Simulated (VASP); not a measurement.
# InAs: GW quasiparticle gap, part 4 of 6

How does the gap of InAs change from the starting functional to GW? The cell is of the zinc-blende type, one of the forms listed for this formula. The start is a cell from a database of measured crystal structures.

VASP 6.6.1, plane waves and PAW; the level of theory is named at each step.

So far, gap on the k-mesh (eV): step 4 (a start with a gap) 0.542.

The database entry behind the starting cell differs from later determinations by our own check (about 0.4 % short), so it need not match the best structure at ambient conditions.

## 6. evGW0 (continued)

Level of this step: evGW0 on HSE06; plane waves and PAW (In_d_GW, As_GW) (VASP).

OUTCAR, selected parts (step 6):

```text
   NELECT =      18.0000    total number of electrons

 E-fermi :   3.4079

 QP shifts <psi_nk| G(iteration)W_0 |psi_nk>: iteration 1
 for sc-GW calculations column KS-energies equals QP-energies in previous step
 and V_xc(KS)=  KS-energies - (<T + V_ion + V_H > + <T+V_H+V_ion>^1  + <V_x>^1)
 k-point   1 :       0.0000    0.0000    0.0000
  band No.  KS-energies  QP-energies   sigma(KS)   V_xc(KS)     V^pw_x(r,r')   Z            occupation Imag(sigma)
    ...
      6      -9.9359      -9.4948     -12.0079     -12.6936     -17.7634       0.6432       2.0000       0.5346
      7       3.1368       2.8112     -12.4003     -11.9741     -13.1074       0.7641       2.0000      -0.1830
      8       3.1368       2.8112     -12.4003     -11.9741     -13.1074       0.7641       2.0000      -0.1830
      9       3.1368       2.8112     -12.4003     -11.9741     -13.1074       0.7641       2.0000      -0.1830
     10       3.6789       3.4986     -10.5789     -10.3492      -7.0119       0.7852       0.0000      -0.2978
     11       7.8172       7.5011      -9.5672      -9.1582      -5.2490       0.7727       0.0000      -0.2562
     12       7.8172       7.5011      -9.5672      -9.1582      -5.2490       0.7727       0.0000      -0.2562
     13       7.8172       7.5011      -9.5672      -9.1582      -5.2490       0.7727       0.0000      -0.2562
    ...

 k-point   2 :       0.1667    0.0000    0.0000
  band No.  KS-energies  QP-energies   sigma(KS)   V_xc(KS)     V^pw_x(r,r')   Z            occupation Imag(sigma)
    ...
      6      -9.6263      -9.2149     -12.1778     -12.8067     -17.8011       0.6542       2.0000       0.5140
      7       0.5737       0.2861     -11.8582     -11.4749     -12.9763       0.7505       2.0000      -0.1709
      8       2.7984       2.4693     -12.2497     -11.8185     -13.0388       0.7634       2.0000      -0.1785
      9       2.7984       2.4693     -12.2497     -11.8185     -13.0388       0.7634       2.0000      -0.1785
     10       5.0784       4.8651     -10.4140     -10.1409      -6.7274       0.7811       0.0000      -0.2791
     11       8.2452       7.9223      -9.6891      -9.2675      -5.2987       0.7658       0.0000      -0.2644
     12       8.2965       7.9758      -9.6639      -9.2460      -5.2242       0.7674       0.0000      -0.2636
     13       8.2965       7.9758      -9.6639      -9.2460      -5.2242       0.7674       0.0000      -0.2636
    ...

 QP shifts <psi_nk| G(iteration)W_0 |psi_nk>: iteration 2
 k-point   1 :       0.0000    0.0000    0.0000
  band No. old QP-enery  QP-energies   sigma(KS)   T+V_ion+V_H  V^pw_x(r,r')   Z            occupation Imag(sigma)
    ...
      6      -9.4948      -9.4347     -12.1601       2.7577     -17.7634       0.6510       2.0000       0.4562
      7       2.8112       2.7418     -12.3907      15.1109     -13.1074       0.7638       2.0000      -0.1832
      8       2.8112       2.7418     -12.3907      15.1109     -13.1074       0.7638       2.0000      -0.1832
      9       2.8112       2.7418     -12.3907      15.1109     -13.1074       0.7638       2.0000      -0.1832
     10       3.4986       3.4503     -10.5911      14.0281      -7.0119       0.7845       0.0000      -0.2987
     11       7.5011       7.4265      -9.5711      16.9754      -5.2490       0.7707       0.0000      -0.2578
     12       7.5011       7.4265      -9.5711      16.9754      -5.2490       0.7707       0.0000      -0.2578
     13       7.5011       7.4265      -9.5711      16.9754      -5.2490       0.7707       0.0000      -0.2578
    ...

 QP shifts <psi_nk| G(iteration)W_0 |psi_nk>: iteration 3
 k-point   1 :       0.0000    0.0000    0.0000
  band No. old QP-enery  QP-energies   sigma(KS)   T+V_ion+V_H  V^pw_x(r,r')   Z            occupation Imag(sigma)
    ...
      6      -9.4347      -9.4319     -12.1881       2.7577     -17.7634       0.6518       2.0000       0.4431
      7       2.7418       2.7260     -12.3899      15.1109     -13.1074       0.7638       2.0000      -0.1833
      8       2.7418       2.7260     -12.3899      15.1109     -13.1074       0.7638       2.0000      -0.1833
      9       2.7418       2.7260     -12.3899      15.1109     -13.1074       0.7638       2.0000      -0.1833
     10       3.4503       3.4379     -10.5936      14.0281      -7.0119       0.7844       0.0000      -0.2988
     11       7.4265       7.4089      -9.5718      16.9754      -5.2490       0.7705       0.0000      -0.2582
     12       7.4265       7.4089      -9.5718      16.9754      -5.2490       0.7705       0.0000      -0.2582
     13       7.4265       7.4089      -9.5718      16.9754      -5.2490       0.7705       0.0000      -0.2582
    ...

 QP shifts <psi_nk| G(iteration)W_0 |psi_nk>: iteration 4
 k-point   1 :       0.0000    0.0000    0.0000
  band No. old QP-enery  QP-energies   sigma(KS)   T+V_ion+V_H  V^pw_x(r,r')   Z            occupation Imag(sigma)
    ...
      6      -9.4319      -9.4338     -12.1925       2.7577     -17.7634       0.6524       2.0000       0.4410
      7       2.7260       2.7222     -12.3898      15.1109     -13.1074       0.7637       2.0000      -0.1834
      8       2.7260       2.7222     -12.3898      15.1109     -13.1074       0.7637       2.0000      -0.1834
      9       2.7260       2.7222     -12.3898      15.1109     -13.1074       0.7637       2.0000      -0.1834
     10       3.4379       3.4349     -10.5941      14.0281      -7.0119       0.7844       0.0000      -0.2988
     11       7.4089       7.4048      -9.5718      16.9754      -5.2490       0.7705       0.0000      -0.2583
     12       7.4089       7.4048      -9.5718      16.9754      -5.2490       0.7705       0.0000      -0.2583
     13       7.4089       7.4048      -9.5718      16.9754      -5.2490       0.7705       0.0000      -0.2583
    ...

[... 8 parts as in an earlier step ...]

[... 29 further parts left out ...]
```

Numbers from this step:

```
quasiparticle gap on the mesh                 : 0.7127 eV
smallest direct quasiparticle gap on the mesh : 0.7127 eV
gap of the starting orbitals on the mesh      : 0.5421 eV
```

QP gap by iteration, by row:

```csv
iteration,gap (eV),direct gap (eV)
1,0.6874,0.6874
2,0.7085,0.7085
3,0.7119,0.7119
4,0.7127,0.7127
```

GW takes the gap from 0.542 to 0.713 eV. Spin-orbit coupling is left out. The value holds for 360 bands, ENCUTGW = 200 eV and this mesh, and isn't shown to be converged in them. VASP warns that the automatic setting of its frequency mesh failed and advises more k points, so the value is in doubt.

Measured cost of this study's runs, whether or not they are used above (VASP, InAs, 2 atoms, k-mesh 6×6×6, cutoff 300 eV), all on 8 MPI ranks of Intel Xeon 6975P-C (Granite Rapids), shared host:

| run | level | bands | screening cutoff | wall time |
| --- | --- | --- | --- | --- |
| SCF and bands | PBE | – | – | 3.4 s |
| SCF | PBE | – | – | 1.6 s |
| SCF | HSE06 | – | – | 90 s |
| empty bands | HSE06 | – | – | 8.1 min |
| ALGO = EVGW0 | HSE06 | 360 | 200 eV | 22 min |
| ALGO = QPGW0 | HSE06 | 360 | 200 eV | 52 min |

Each time is that of one step. Some steps read the files of earlier runs, which need not all be listed here.

## Rerun on a finer frequency grid

One thing was left open. The log of the run of evGW0 on HSE06 for InAs with 360 bands and a gap of 0.713 eV says:

```text
 -----------------------------------------------------------------------------
|                                                                             |
|           W    W    AA    RRRRR   N    N  II  N    N   GGGG   !!!           |
|           W    W   A  A   R    R  NN   N  II  NN   N  G    G  !!!           |
|           W    W  A    A  R    R  N N  N  II  N N  N  G       !!!           |
|           W WW W  AAAAAA  RRRRR   N  N N  II  N  N N  G  GGG   !            |
|           WW  WW  A    A  R   R   N   NN  II  N   NN  G    G                |
|           W    W  A    A  R    R  N    N  II  N    N   GGGG   !!!           |
|                                                                             |
|     Automatic setting of frequency mesh for GW failed. Frequency mesh       |
|     properly not suitable for determining QP energies. Consider             |
|     increasing number of kpoints.                                           |
|                                                                             |
 -----------------------------------------------------------------------------
```

NOMEGA = 48 has to cover frequencies up to 234 eV, and near 10 eV its points are 0.77 eV apart. Its first step, 0.25 eV, is too large beside a starting gap of 0.54 eV. The warning suggests more k points, but the grid itself can be refined on the same mesh. Unless CSHIFT is set, fewer frequencies also mean a wider broadening of the response, and a wide broadening shifts the quasiparticle levels.

The cure is more frequencies, with the end of the grid's dense part (OMEGAMAX) set by hand. CSHIFT is fixed as well, or the broadening would change with every grid. After a fresh ground state and empty bands, the GW step runs with these changes:

```diff
-NOMEGA = 48
+NOMEGA = 384
+MAXMEM = 1400
+OMEGAMAX = 30
+CSHIFT = 0.2
```

MAXMEM only caps each rank's memory. Started by `mpirun -np 30 vasp_std`, it gives these band edges in OUTCAR:

```text
 k-point   1 :       0.0000    0.0000    0.0000
  band No. old QP-enery  QP-energies   sigma(KS)   T+V_ion+V_H  V^pw_x(r,r')   Z            occupation Imag(sigma)
    ...
      9       2.8254       2.8218     -12.2902      15.1109     -13.1074       0.7569       2.0000       0.0207
     10       3.5360       3.5328     -10.4962      14.0281      -7.0119       0.7708       0.0000      -0.0599
```

The series that tests it:

| run | NOMEGA | OMEGAMAX (eV) | CSHIFT (eV) | spacing near 10 eV (eV) | grid warning | gap (eV) | wall time |
| --- | --- | --- | --- | --- | --- | --- | --- |
| first run | 48 | default | default | 0.77 | yes | 0.713 | 22 min |
| the same again | 48 | default | default | 0.77 | yes | 0.714 | 37 min |
| test | 192 | 30 | 0.4 | 0.20 | no | 0.746 | 33 min |
| test | 192 | 30 | 0.2 | 0.20 | no | 0.709 | 28 min |
| rerun | 384 | 30 | 0.2 | 0.15 | no | 0.711 | 40 min |
| test | 384 | 30 | 0.1 | 0.15 | no | 0.698 | 37 min |

Doubling the grid from 192 to 384 points moves the gap by 2 meV, and the warning is gone. Halving the broadening from 0.4 to 0.2 eV moves it by 38 meV, and halving it again by 13 meV. That leaves about 0.03 eV of doubt from the frequency integration. Differences are taken before rounding. The first run was on 8 MPI ranks of Intel Xeon 6975P-C (Granite Rapids), shared host. The new runs used another build of VASP 6.6.1, on 30 MPI ranks of AMD EPYC (Zen 4) in a virtual machine, shared host.

The gap goes from 0.713 to 0.711 eV. So the coarse grid happened to matter little here, which only the rerun could show. The reruns keep the bands, response cutoff and k mesh of the first, so they say nothing about convergence in those.

[end of part 4 of 6]

[Lines on the potential files, build, host, timing and source positions are cut from VASP's logs without a mark.]

[Logs are printed without paths, hosts, clocks, repeated set-up lines and the standing remarks that a program may print on its own settings, such as how far it seeks lower states.]

[Hosts, paths, dates, database ids (printed as entryN), source tags and the programs' standing remarks are cut or masked in the printed files.]

[Pressures printed for these runs are not shown converged in the cutoff: they can be off by several GPa and have the wrong sign.]

[In band tables of VASP the shares of atoms and orbitals are scaled to a sum of 1 inside the atoms' spheres.]
